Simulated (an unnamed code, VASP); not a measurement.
# Two plane-wave programs on Si2BiTe2

```
Si Bi Te
1.0
    -3.20209    3.20209    3.12463
     3.20209   -3.20209    3.12463
     3.20209    3.20209   -3.12463
Si Bi Te
2 1 2
Direct
  0.17448 0.17448 0.00000
  0.82552 0.82552 0.00000
  0.50000 0.50000 0.00000
  0.50000 0.00000 0.50000
  0.00000 0.50000 0.50000
```

Alike in both runs: task relaxation of cell and atoms; functional PBE; k mesh 4 × 4 × 4; occupations gaussian, width 0.1 eV; no spin polarisation.

|  | VASP | unnamed code |
| --- | --- | --- |
| version | VASP 6.6.1 | unnamed code |
| potentials or method | VASP PAW PBE potentials, release 64 (Si, Bi_d, Te) | scalar-relativistic, plane waves, PAW |
| plane-wave cutoff (eV) | 600 | 420 |
| valence electrons in the cell | 35 | 55 |

|  | VASP | unnamed code | unnamed code less VASP |
| --- | --- | --- | --- |
| gap on the k mesh at the Fermi level, each at its own relaxed structure (eV) | none | none | - |
| relaxed volume (Å³/atom) | 30.72 | 30.77 | +0.049 |
| relaxed cell length with the largest relative difference (Å) | 6.000 | 6.000 | +0.0001 |
| energy change over the relaxation (meV/atom) | -1513 | -1532 | -18.7 |

A gap of «none» marks a metal or a gap that the smearing closes. The two sets of potentials don't hold the same shells in valence.

Caveats: the volume moved by over 15 % (VASP); the bands computed are all filled at some k points, so no gap is given; spin-orbit coupling is left out, which moves the levels of the heavy elements.

Cost of the runs:

- unnamed code: 55 s of wall time on 1 thread of an Arm Neoverse V2, started by `dft run input.yaml --threads 1 --pin off --max-ram 2560MiB --backend cpu --events-out ev --progress --plain --runs-dir out`.

Each run was timed once on a host shared with other jobs, which can slow it. The unnamed code's time covers its whole relaxation, of 14 steps. The unnamed code was a development build. These times show the scale of the cost.

Follow-up:

The output of the VASP run above holds a warning:

```
Your highest band is occupied at some k-points! Unless you are
performing a calculation for an insulator or semiconductor, without
unoccupied bands, you have included TOO FEW BANDS!! Please increase
the parameter NBANDS in file INCAR to ensure that the highest band
is unoccupied at all k-points. It is always recommended to include
a few unoccupied bands to accelerate the convergence of
molecular-dynamics runs (even for insulators or semiconductors),
since the presence of unoccupied bands improves wavefunction
prediction and helps to suppress 'band-crossings'.
```

With 21 bands the highest one wasn't always empty. A run without an empty band can't tell whether further states should be occupied, and if they should, its results are off.

So the calculation was run again with this line in the INCAR, all else as before:

```
NBANDS = 30
```

The warning no longer appears.

|  | first run | second run |
| --- | --- | --- |
| relaxed volume per atom (Å³) | 30.72 | 30.74 |
| relaxed length of the first cell vector (Å) | 6.000 | 6.001 |

Here the values hardly move, which could only be known by checking.

Both runs used VASP 6.6.1, the later one in a build with local bug fixes.
